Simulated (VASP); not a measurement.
# GW on BeTe: a test of the settings, part 2 of 2

Aim: test the GW correction to the gap of BeTe. The starting structure is a computed structure from the Materials Project. Cell and atoms stay as given.

VASP 6.6.1.

Results so far: G0W0 (response cutoff 100 eV, 4×4×4 mesh) 2.68 eV; G0W0 (response cutoff 160 eV, 4×4×4 mesh) 2.80 eV; G0W0 (response cutoff 240 eV, 4×4×4 mesh) 2.86 eV.

**5. GW0 with iterated eigenvalues (response cutoff 160 eV, 4×4×4 mesh)**

Level of this step: evGW0 on LDA; plane waves and PAW (Te_GW, Be_GW) (VASP).

It reads the orbitals and their derivatives (WAVECAR and WAVEDER) of a run with the empty bands, which follows a ground-state run; neither is shown.

Contents of INCAR:

```
SYSTEM = BeTe
PREC = Accurate
ENCUT = 300
ISMEAR = 0
SIGMA = 0.01
LREAL = .FALSE.
GGA = CA
NBANDS = 212
ALGO = EVGW0
NELMGW = 4
ENCUTGW = 160
NOMEGA = 40
PRECFOCK = Fast
NBANDSGW = 12
LWAVE = .FALSE.
LCHARG = .FALSE.
```

Contents of POSCAR:

```
BeTe
1.0
    0.0000000000      2.8314587876      2.8314587876
    2.8314587876      0.0000000000      2.8314587876
    2.8314587876      2.8314587876      0.0000000000
Te Be
1 1
Direct
    0.2500000000      0.2500000000      0.2500000000
    0.0000000000      0.0000000000      0.0000000000
```

Contents of KPOINTS:

```
Automatic mesh
0
Gamma
4 4 4
0 0 0
```

The projector-augmented-wave data sets are Te_GW and Be_GW (LDA family, release 64).

On the command line:

```console
> mpirun -np 4 vasp_std
```

The log of the run:

```text
[banner, memory and clock lines left out]
running    4 mpi-ranks, on    1 nodes
[...]
[... a notice as in an earlier step ...]

 LDA part: xc-table for (Slater(with rela. corr.)+CA(PZ))
 , standard interpolation
 found WAVECAR, reading the header
 POSCAR, INCAR and KPOINTS ok, starting setup
[...]
reading WAVECAR
 the WAVECAR file was read successfully
 initial charge from wavefunction
 available memory per node:    171.53 GB, setting MAXMEM to    175645

 The Fermi energy was updated, please check that it is located mid-gap
 values below the HOMO (VB) or above the LUMO (CB) will cause erroneous energies
 E-fermi :   5.5070

 calculate exact exchange contribution
 the WAVEDER file was read successfully
energies w=
    0.000    0.000    0.818    0.000    1.630    0.000    2.434    0.000
    3.225    0.000    4.000    0.000    4.759    0.000    5.501    0.000
    6.227    0.000    6.938    0.000    7.636    0.000    8.324    0.000
[...]
total number of BLAS operations        223.80 Gflops
NQ=   4    0.2500    0.2500    0.0000,
|.........|.........|.........|.........|.........|.........|.........|.........
 performed        973000 updates of chi_q(r,r)
 total number of BLAS operations        318.35 Gflops
NQ=   5    0.5000    0.2500    0.0000,
|.........|.........|.........|.........|.........|.........|.........|.........
 performed       1374000 updates of chi_q(r,r)
 total number of BLAS operations        461.39 Gflops
NQ=   6   -0.2500    0.2500    0.0000,
|.........|.........|.........|.........|.........|.........|.........|.........
 performed       1734000 updates of chi_q(r,r)
 total number of BLAS operations        588.71 Gflops
NQ=   7    0.5000    0.5000    0.0000,
|.........|.........|.........|.........|.........|.........|.........|.........
 performed       1952000 updates of chi_q(r,r)
 total number of BLAS operations        674.84 Gflops
NQ=   8   -0.2500    0.5000    0.2500,
|.........|.........|.........|.........|.........|.........|.........|.........
 performed       2231000 updates of chi_q(r,r)
 total number of BLAS operations        771.57 Gflops
 resolving degeneracies of screened two electron integrals

 calculate QP shifts <psi_nk| G(iteration)W_0 |psi_nk>: iteration 4
 entering main loop
```

It took 6.6 min on 4 MPI ranks of AMD EPYC 7R43, shared host; peak memory 0.68 GiB.

Parts of OUTCAR (step 5):

```text
 QP shifts <psi_nk| G(iteration)W_0 |psi_nk>: iteration 2
 k-point   1 :       0.0000    0.0000    0.0000
  band No. old QP-enery  QP-energies   sigma(KS)   T+V_ion+V_H  V^pw_x(r,r')   Z            occupation Imag(sigma)
      1      -8.3777      -8.5482     -11.9967       3.3783     -17.5964       0.7085       2.0000       1.1887
      2       3.9586       3.8692     -12.0051      15.8497     -12.9442       0.7841       2.0000       0.0610
      3       3.9586       3.8692     -12.0051      15.8497     -12.9442       0.7841       2.0000       0.0610
      4       3.9586       3.8692     -12.0051      15.8497     -12.9442       0.7841       2.0000       0.0610
      5       8.6409       8.7049      -9.0305      17.7545      -4.6966       0.7697       0.0000      -0.1155
      6       8.6409       8.7049      -9.0305      17.7545      -4.6966       0.7697       0.0000      -0.1155
      7       8.6409       8.7049      -9.0305      17.7545      -4.6966       0.7697       0.0000      -0.1155
      8       8.6409       8.7049      -9.0305      17.7545      -4.6966       0.7697       0.0000      -0.1155
    ...

 QP shifts <psi_nk| G(iteration)W_0 |psi_nk>: iteration 3
 k-point   1 :       0.0000    0.0000    0.0000
  band No. old QP-enery  QP-energies   sigma(KS)   T+V_ion+V_H  V^pw_x(r,r')   Z            occupation Imag(sigma)
      1      -8.5482      -8.5899     -11.9856       3.3783     -17.5964       0.7056       2.0000       1.1925
      2       3.8692       3.8546     -11.9992      15.8497     -12.9442       0.7847       2.0000       0.0612
      3       3.8692       3.8546     -11.9992      15.8497     -12.9442       0.7847       2.0000       0.0612
      4       3.8692       3.8546     -11.9992      15.8497     -12.9442       0.7847       2.0000       0.0612
      5       8.7049       8.7138      -9.0380      17.7545      -4.6966       0.7701       0.0000      -0.1159
      6       8.7049       8.7138      -9.0380      17.7545      -4.6966       0.7701       0.0000      -0.1159
      7       8.7049       8.7138      -9.0380      17.7545      -4.6966       0.7701       0.0000      -0.1159
      8       8.7049       8.7138      -9.0380      17.7545      -4.6966       0.7701       0.0000      -0.1159
    ...

 QP shifts <psi_nk| G(iteration)W_0 |psi_nk>: iteration 4
 k-point   1 :       0.0000    0.0000    0.0000
  band No. old QP-enery  QP-energies   sigma(KS)   T+V_ion+V_H  V^pw_x(r,r')   Z            occupation Imag(sigma)
      1      -8.5899      -8.5999     -11.9824       3.3783     -17.5964       0.7053       2.0000       1.1941
      2       3.8546       3.8519     -11.9985      15.8497     -12.9442       0.7848       2.0000       0.0612
      3       3.8546       3.8519     -11.9985      15.8497     -12.9442       0.7848       2.0000       0.0612
      4       3.8546       3.8519     -11.9985      15.8497     -12.9442       0.7848       2.0000       0.0612
      5       8.7138       8.7150      -9.0391      17.7545      -4.6966       0.7701       0.0000      -0.1159
      6       8.7138       8.7150      -9.0391      17.7545      -4.6966       0.7701       0.0000      -0.1159
      7       8.7138       8.7150      -9.0391      17.7545      -4.6966       0.7701       0.0000      -0.1159
      8       8.7138       8.7150      -9.0391      17.7545      -4.6966       0.7701       0.0000      -0.1159
    ...

[... 3 parts as in an earlier step ...]

[... 1 further part left out ...]
[key lines of the parts left out:]
E-fermi :   5.5070
```

GW0 with iterated eigenvalues (response cutoff 160 eV, 4×4×4 mesh): the quasiparticle gap on this mesh is 2.953 eV, +1.060 eV from the LDA gap on the same points, with 212 bands.

**6. G0W0 (response cutoff 100 eV, 5×5×5 mesh)**

It reads the orbitals and their derivatives (WAVECAR and WAVEDER) of a run with the empty bands, which follows a ground-state run; neither is shown.

Edit INCAR of step 5 so:

```diff
@@ -7,6 +7,6 @@
 GGA = CA
-NBANDS = 212
+NBANDS = 104
 ALGO = EVGW0
-NELMGW = 4
-ENCUTGW = 160
+NELMGW = 1
+ENCUTGW = 100
 NOMEGA = 40
```

POSCAR is that of step 5.

Contents of KPOINTS:

```
Automatic mesh
0
Gamma
5 5 5
0 0 0
```

On the command line:

```console
> mpirun -np 4 vasp_std
```

The log of the run:

```text
[banner, memory and clock lines left out]
running    4 mpi-ranks, on    1 nodes
[...]
[... a notice as in an earlier step ...]

 LDA part: xc-table for (Slater(with rela. corr.)+CA(PZ))
 , standard interpolation
 found WAVECAR, reading the header
 POSCAR, INCAR and KPOINTS ok, starting setup
[...]
reading WAVECAR
 the WAVECAR file was read successfully
 initial charge from wavefunction
 available memory per node:    179.77 GB, setting MAXMEM to    184081

 The Fermi energy was updated, please check that it is located mid-gap
 values below the HOMO (VB) or above the LUMO (CB) will cause erroneous energies
 E-fermi :   5.5587

 calculate exact exchange contribution
 the WAVEDER file was read successfully
energies w=
    0.000    0.000    0.741    0.000    1.478    0.000    2.207    0.000
    2.924    0.000    3.627    0.000    4.315    0.000    4.987    0.000
    5.645    0.000    6.290    0.000    6.923    0.000    7.547    0.000
[...]
total number of BLAS operations        104.54 Gflops
NQ=   6   -0.4000    0.2000    0.0000,
|.........|.........|.........|.........|.........|.........|.........|.........
 performed       1524000 updates of chi_q(r,r)
 total number of BLAS operations        133.27 Gflops
NQ=   7   -0.2000    0.2000    0.0000,
|.........|.........|.........|.........|.........|.........|.........|.........
 performed       1836000 updates of chi_q(r,r)
 total number of BLAS operations        158.75 Gflops
NQ=   8    0.4000    0.4000    0.0000,
|.........|.........|.........|.........|.........|.........|.........|.........
 performed       2068000 updates of chi_q(r,r)
 total number of BLAS operations        178.85 Gflops
NQ=   9   -0.4000    0.4000    0.0000,
|.........|.........|.........|.........|.........|.........|.........|.........
 performed       2380000 updates of chi_q(r,r)
 total number of BLAS operations        204.83 Gflops
NQ=  10   -0.4000    0.4000    0.2000,
|.........|.........|.........|.........|.........|.........|.........|.........
 performed       2772000 updates of chi_q(r,r)
 total number of BLAS operations        239.41 Gflops
 resolving degeneracies of screened two electron integrals

 calculate QP shifts <psi_nk| G(iteration)W_0 |psi_nk>: iteration 1
 entering main loop
```

Run time: 1.9 min. Hardware: 4 MPI ranks; peak memory 0.57 GiB.

OUTCAR, selected parts (step 6):

```text
 QP shifts <psi_nk| G(iteration)W_0 |psi_nk>: iteration 1
 for sc-GW calculations column KS-energies equals QP-energies in previous step
 and V_xc(KS)=  KS-energies - (<T + V_ion + V_H > + <T+V_H+V_ion>^1  + <V_x>^1)
 k-point   1 :       0.0000    0.0000    0.0000
  band No.  KS-energies  QP-energies   sigma(KS)   V_xc(KS)     V^pw_x(r,r')   Z            occupation Imag(sigma)
      1      -7.6694      -8.1743     -11.7526     -11.0341     -17.6021       0.7029       2.0000       1.1979
      2       4.5451       4.1306     -11.8169     -11.2874     -12.8136       0.7827       2.0000       0.0698
      3       4.5451       4.1306     -11.8169     -11.2874     -12.8136       0.7827       2.0000       0.0698
      4       4.5451       4.1306     -11.8169     -11.2874     -12.8136       0.7827       2.0000       0.0698
      5       8.1470       8.9087      -8.8433      -9.8278      -4.7685       0.7736       0.0000      -0.0914
      6       8.1519       8.6964      -8.8149      -9.5253      -4.7738       0.7663       0.0000      -0.0930
      7       8.1519       8.6964      -8.8149      -9.5253      -4.7738       0.7663       0.0000      -0.0930
      8       8.1519       8.6964      -8.8149      -9.5253      -4.7738       0.7663       0.0000      -0.0930
    ...

[... 1 part as in an earlier step ...]

[... 2 further parts left out ...]
[key lines of the parts left out:]
E-fermi :   5.5587
```

G0W0 (response cutoff 100 eV, 5×5×5 mesh): the quasiparticle gap on this mesh is 2.831 eV, +0.804 eV from the LDA gap on the same points, with 104 bands.

**7. G0W0 (response cutoff 100 eV, 4×4×4 mesh, 8 empty bands)**

It reads the orbitals and their derivatives (WAVECAR and WAVEDER) of a run with the empty bands, which follows a ground-state run; neither is shown.

Edit INCAR of step 6 so:

```diff
@@ -7,3 +7,3 @@
 GGA = CA
-NBANDS = 104
+NBANDS = 12
 ALGO = EVGW0
```

POSCAR is that of step 6.

Contents of KPOINTS:

```
Automatic mesh
0
Gamma
4 4 4
0 0 0
```

On the command line:

```console
> mpirun -np 4 vasp_std
```

The log of the run:

```text
[banner, memory and clock lines left out]
running    4 mpi-ranks, on    1 nodes
[...]
[... a notice as in an earlier step ...]

 LDA part: xc-table for (Slater(with rela. corr.)+CA(PZ))
 , standard interpolation
 found WAVECAR, reading the header
 POSCAR, INCAR and KPOINTS ok, starting setup
[...]
reading WAVECAR
 the WAVECAR file was read successfully
 initial charge from wavefunction
 available memory per node:    173.02 GB, setting MAXMEM to    177171

 The Fermi energy was updated, please check that it is located mid-gap
 values below the HOMO (VB) or above the LUMO (CB) will cause erroneous energies
 E-fermi :   5.5070

 calculate exact exchange contribution
 the WAVEDER file was read successfully
energies w=
    0.000    0.000    0.790    0.000    1.574    0.000    2.350    0.000
    3.114    0.000    3.863    0.000    4.596    0.000    5.312    0.000
    6.013    0.000    6.699    0.000    7.374    0.000    8.039    0.000
[...]
total number of BLAS operations          3.04 Gflops
NQ=   4    0.2500    0.2500    0.0000,
|.........|.........|.........|.........|.........|.........|.........|.........
 performed         46000 updates of chi_q(r,r)
 total number of BLAS operations          4.22 Gflops
NQ=   5    0.5000    0.2500    0.0000,
|.........|.........|.........|.........|.........|.........|.........|.........
 performed         66000 updates of chi_q(r,r)
 total number of BLAS operations          6.02 Gflops
NQ=   6   -0.2500    0.2500    0.0000,
|.........|.........|.........|.........|.........|.........|.........|.........
 performed         84000 updates of chi_q(r,r)
 total number of BLAS operations          7.41 Gflops
NQ=   7    0.5000    0.5000    0.0000,
|.........|.........|.........|.........|.........|.........|.........|.........
 performed         94000 updates of chi_q(r,r)
 total number of BLAS operations          8.39 Gflops
NQ=   8   -0.2500    0.5000    0.2500,
|.........|.........|.........|.........|.........|.........|.........|.........
 performed        107000 updates of chi_q(r,r)
 total number of BLAS operations          9.68 Gflops
 resolving degeneracies of screened two electron integrals

 calculate QP shifts <psi_nk| G(iteration)W_0 |psi_nk>: iteration 1
 entering main loop
```

It took 14 s on 4 MPI ranks; peak memory 0.36 GiB; 54 s of CPU time.

Parts of OUTCAR (step 7):

```text
 QP shifts <psi_nk| G(iteration)W_0 |psi_nk>: iteration 1
 for sc-GW calculations column KS-energies equals QP-energies in previous step
 and V_xc(KS)=  KS-energies - (<T + V_ion + V_H > + <T+V_H+V_ion>^1  + <V_x>^1)
 k-point   1 :       0.0000    0.0000    0.0000
  band No.  KS-energies  QP-energies   sigma(KS)   V_xc(KS)     V^pw_x(r,r')   Z            occupation Imag(sigma)
      1      -7.6539      -7.7160     -11.1164     -11.0322     -17.5964       0.7384       2.0000       1.6464
      2       4.5605       5.1355     -10.5701     -11.2893     -12.9442       0.7996       2.0000       0.0777
      3       4.5605       5.1355     -10.5701     -11.2893     -12.9442       0.7996       2.0000       0.0777
      4       4.5605       5.1355     -10.5701     -11.2893     -12.9442       0.7996       2.0000       0.0777
      5       8.1570       9.7462      -7.5741      -9.5975      -4.6966       0.7854       0.0000      -0.1004
      6       8.1570       9.7462      -7.5741      -9.5975      -4.6966       0.7854       0.0000      -0.1004
      7       8.1570       9.7462      -7.5741      -9.5975      -4.6966       0.7854       0.0000      -0.1004
      8       8.1570       9.7462      -7.5741      -9.5975      -4.6966       0.7854       0.0000      -0.1004
    ...

[... 1 part as in an earlier step ...]

[... 2 further parts left out ...]
[key lines of the parts left out:]
E-fermi :   5.5070
```

G0W0 (response cutoff 100 eV, 4×4×4 mesh, 8 empty bands): the quasiparticle gap on this mesh is 2.508 eV, +0.615 eV from the LDA gap on the same points, with 12 bands.

**8. The runs compared**

```
                                                               run  LDA gap on the mesh (eV)  GW gap (eV)  correction (eV)  bands
                         G0W0 (response cutoff 100 eV, 4×4×4 mesh)                     1.893        2.682            0.789    104
                         G0W0 (response cutoff 160 eV, 4×4×4 mesh)                     1.893          2.8            0.907    212
                         G0W0 (response cutoff 240 eV, 4×4×4 mesh)                     1.893        2.862            0.969    384
GW0 with iterated eigenvalues (response cutoff 160 eV, 4×4×4 mesh)                     1.893        2.953             1.06    212
                         G0W0 (response cutoff 100 eV, 5×5×5 mesh)                     2.027        2.831            0.804    104
          G0W0 (response cutoff 100 eV, 4×4×4 mesh, 8 empty bands)                     1.893        2.508            0.615     12
```

**9. Summary of results**

```yaml
gap_g0w0_response_cutoff_100_ev_4x4x4_mesh: 2.682 eV
gap_g0w0_response_cutoff_160_ev_4x4x4_mesh: 2.800 eV
gap_g0w0_response_cutoff_240_ev_4x4x4_mesh: 2.862 eV
gap_gw0_with_iterated_eigenvalues_response_cutoff_160_ev_4x4x4_mesh: 2.953 eV
gap_g0w0_response_cutoff_100_ev_5x5x5_mesh: 2.831 eV
gap_g0w0_response_cutoff_100_ev_4x4x4_mesh_8_empty_bands: 2.508 eV
```

**Reading.** The correction to the LDA gap of BeTe is +0.789 eV at a response cutoff of 100 eV, +0.907 eV at a response cutoff of 160 eV, +0.969 eV at a response cutoff of 240 eV. The number of bands rises with the cutoff. On a 5×5×5 mesh in place of 4×4×4 the correction is +0.804 eV against +0.789 eV. The LDA gap lies between other k-points on the two meshes (0.0000 0.0000 0.0000 to 0.4000 0.4000 0.0000 against 0.0000 0.0000 0.0000 to 0.5000 0.5000 0.0000), so the two corrections belong to different transitions. Iterating the eigenvalues in G raises the gap by +0.153 eV. With 8 empty bands alone, a slip made on purpose, the correction is +0.615 eV against +0.789 eV. Errors of the two band edges can cancel in a gap, so a value close to the better runs would prove nothing. Spin-orbit coupling is left out, which with elements this heavy can change the gap by tenths of an eV or more. From a response cutoff of 160 to 240 eV the correction still moves by +0.062 eV, so cutoff and bands aren't shown to be converged. The LDA gap along the bands, from another run on this structure, is 1.905 eV. On the 4×4×4 mesh it is 1.893 eV, so this mesh comes close to the edges. On the 5×5×5 mesh it is 2.027 eV, so this mesh misses the band edges. Further runs on this material are not shown.

**Rerun on a finer frequency grid**

The main run discussed here is from an earlier part, so its input isn't shown above.

VASP gave no warning about it, but the frequency grid of the run of G0W0 on LDA for BeTe with 384 bands and a gap of 2.862 eV is coarse. The input set NOMEGA = 40 and nothing else about the grid, which reaches 267 eV with a spacing of 0.65 eV near 10 eV. A coarse grid also brings a wide broadening, because the default CSHIFT goes as OMEGAMAX/NOMEGA, and that shifts the quasiparticle levels.

The cure is more frequencies, with the end of the grid's dense part (OMEGAMAX) set by hand. CSHIFT is fixed as well, or the broadening would change with every grid. After a fresh ground state and empty bands, the GW step runs with these changes:

```diff
-NOMEGA = 40
+NOMEGA = 384
+MAXMEM = 1400
+OMEGAMAX = 30
+CSHIFT = 0.2
```

MAXMEM only caps each rank's memory. Started by `mpirun -np 8 vasp_std`, it gives these band edges in OUTCAR:

```text
 k-point   1 :       0.0000    0.0000    0.0000
  band No.  KS-energies  QP-energies   sigma(KS)   V_xc(KS)     V^pw_x(r,r')   Z            occupation Imag(sigma)
    ...
      4       4.5605       3.8863     -12.1528     -11.2893     -12.9442       0.7807       2.0000       0.0174
    ...
 k-point   7 :       0.5000    0.5000    0.0000
  band No.  KS-energies  QP-energies   sigma(KS)   V_xc(KS)     V^pw_x(r,r')   Z            occupation Imag(sigma)
    ...
      5       6.4535       6.7164      -7.9825      -8.3137      -4.0999       0.7937       0.0000      -0.0610
```

All runs of the test:

| run | NOMEGA | OMEGAMAX (eV) | CSHIFT (eV) | spacing near 10 eV (eV) | gap (eV) | wall time |
| --- | --- | --- | --- | --- | --- | --- |
| first run | 40 | default | default | 0.65 | 2.862 | 4.8 min |
| the same again | 40 | default | default | 0.65 | 2.862 | 52 s |
| test | 192 | 30 | 0.4 | 0.30 | 2.841 | 94 s |
| test | 192 | 30 | 0.2 | 0.30 | 2.835 | 91 s |
| rerun | 384 | 30 | 0.2 | 0.15 | 2.830 | 2.6 min |

Doubling the grid from 192 to 384 points moves the gap by 5 meV. Halving the broadening from 0.4 to 0.2 eV moves it by 6 meV. So the frequency integration is now good to about 0.02 eV. The first run was on 4 MPI ranks of AMD EPYC 7R43 (Zen 3), shared host. The new runs used another build of VASP 6.6.1, on 8 MPI ranks of AMD EPYC (Zen 3) in a virtual machine, shared host.

Each of these GW runs was repeated in this way:

| run | first gap (eV) | rerun (eV) | change (eV) | direct gap (eV) | NOMEGA | last doubling (eV) | wall time, on various hosts |
| --- | --- | --- | --- | --- | --- | --- | --- |
| G0W0 on LDA, 12 bands, ENCUTGW 100 eV, 4×4×4 mesh (step 7) | 2.508 | 2.500 | -0.008 | 4.611 → 4.605 | 40 → 384 | +0.001 | 14 s (4 ranks) → 13 s (4 ranks) |
| G0W0 on LDA, 104 bands, ENCUTGW 100 eV, 4×4×4 mesh | 2.682 | 2.668 | -0.014 | 4.600 → 4.588 | 40 → 384 | -0.001 | 44 s (4 ranks) → 18 s (8 ranks) |
| G0W0 on LDA, 212 bands, ENCUTGW 160 eV, 4×4×4 mesh | 2.800 | 2.780 | -0.020 | 4.682 → 4.664 | 40 → 384 | -0.001 | 91 s (4 ranks) → 50 s (8 ranks) |
| evGW0 on LDA, 212 bands, ENCUTGW 160 eV, 4×4×4 mesh (step 5) | 2.953 | 2.928 | -0.025 | 4.863 → 4.838 | 40 → 384 | +0.006 | 6.6 min (4 ranks) → 2.8 min (8 ranks) |
| G0W0 on LDA, 384 bands, ENCUTGW 240 eV, 4×4×4 mesh | 2.862 | 2.830 | -0.031 | 4.728 → 4.699 | 40 → 384 | -0.005 | 4.8 min (4 ranks) → 2.6 min (8 ranks) |
| G0W0 on LDA, 104 bands, ENCUTGW 100 eV, 5×5×5 mesh (step 6) | 2.831 | 2.818 | -0.013 | 4.566 → 4.555 | 40 → 384 | 0.000 | 1.9 min (4 ranks) → 35 s (8 ranks) |

The coarse grids put every gap too high, by 0.01 to 0.03 eV. The reruns' values replace them. Differences between these gaps change by up to 0.023 eV. Anything else that rests on VASP's first quasiparticle levels still carries the first grid's error. Convergence in the bands, the response cutoff and the k mesh is a separate matter, which this test doesn't settle.

[Lines on the potential files, build, host, timing and source positions are cut from VASP's logs without a mark.]

[Logs are printed without paths, hosts, clocks, repeated set-up lines and the standing remarks that a program may print on its own settings, such as how far it seeks lower states.]

[Hosts, paths, dates, database ids (printed as entryN), source tags and the programs' standing remarks are cut or masked in the printed files.]
